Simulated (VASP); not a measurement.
Here is a VASP 6.6.1 calculation.

Contents of INCAR:

```
SYSTEM = SiGeB
PREC     = Accurate       ! precision mode
ENCUT    = 600            ! plane-wave cutoff, eV
EDIFF    = 1E-6           ! SCF threshold, eV
ISMEAR   = 0              ! smearing method
SIGMA    = 0.1            ! smearing width, eV
LREAL    = .False.        ! projectors in reciprocal space
LASPH    = .True.         ! aspherical terms in the spheres
NELM     = 100            ! most SCF steps
ALGO     = Normal         ! electronic algorithm
ISIF     = 3              ! what is computed and relaxed
LWAVE    = .False.        ! write WAVECAR
LCHARG   = .False.        ! write CHGCAR
GGA      = PE             ! functional
IBRION   = 2              ! ionic algorithm
NSW      = 100            ! ionic steps
EDIFFG   = -0.01          ! ionic threshold
```

File KPOINTS:

```
Automatic mesh
0
Gamma
  12 12 8
  0 0 0
```

Contents of POSCAR:

```
SiGeB
1.0
    4.4519100822      0.0000000000      0.0000000000
   -2.2259550411      3.8554672265      0.0000000000
    0.0000000000      0.0000000000      4.7555181714
Si Ge B
2 2 2
Direct
    0.3333333333      0.6666666667      0.0000000000
    0.6666666667      0.3333333333      0.0000000000
    0.3333333333      0.6666666667      0.5000000000
    0.6666666667      0.3333333333      0.5000000000
    0.0000000000      0.0000000000      0.5000000000
    0.0000000000      0.0000000000      0.0000000000
```

Potentials or basis: VASP PAW PBE potentials, release 64 (Si, Ge_d, B).

The run is started by

```console
$ cat potpaw_PBE.64/Si/POTCAR potpaw_PBE.64/Ge_d/POTCAR potpaw_PBE.64/B/POTCAR > POTCAR
$ mpirun -np 1 vasp_std > vasp.out
```

Problem. Estimate the relaxed volume.

Solution. 13.52 Å³/atom.

Problem. Estimate the relaxed cell.

Solution. a = 4.402 Å, b = 4.402 Å, c = 4.833 Å, α = 90.00°, β = 90.00°, γ = 120.00°.

Final structure:
```
Si Ge B
1.0
     4.40160    0.00000    0.00000
    -2.20080    3.81189    0.00000
     0.00000    0.00000    4.83311
Si Ge B
2 2 2
Direct
  0.33333 0.66667 0.00000
  0.66667 0.33333 0.00000
  0.33333 0.66667 0.50000
  0.66667 0.33333 0.50000
  0.00000 0.00000 0.50000
  0.00000 0.00000 0.00000
```

Run time: the PBE cell relaxation behind this (6 atoms in its input) took 3.7 min of wall time on one MPI rank of Intel Xeon 6975P-C (Granite Rapids). The host was shared, so the time is rough.

A second look at the settings:

There is a warning in the output of the VASP run above:

```
Your highest band is occupied at some k-points! Unless you are
performing a calculation for an insulator or semiconductor, without
unoccupied bands, you have included TOO FEW BANDS!! Please increase
the parameter NBANDS in file INCAR to ensure that the highest band
is unoccupied at all k-points. It is always recommended to include
a few unoccupied bands to accelerate the convergence of
molecular-dynamics runs (even for insulators or semiconductors),
since the presence of unoccupied bands improves wavefunction
prediction and helps to suppress 'band-crossings'.
```

With 25 bands the highest one wasn't always empty. A run without an empty band can't tell whether further states should be occupied, and if they should, its results are off.

The run was repeated with this line in the INCAR, all else as before:

```
NBANDS = 35
```

The warning no longer appears.

|  | first run | second run |
| --- | --- | --- |
| relaxed volume per atom (Å³) | 13.52 | 13.51 |
| relaxed length of the first cell vector (Å) | 4.402 | 4.399 |
| relaxed length of the third cell vector (Å) | 4.833 | 4.839 |

Here the values hardly move, which could only be known by checking.

Both runs used VASP 6.6.1, the later one in a build with local bug fixes. The second took 8.2 min on one core of an Intel Xeon 6975P-C, on a shared host.
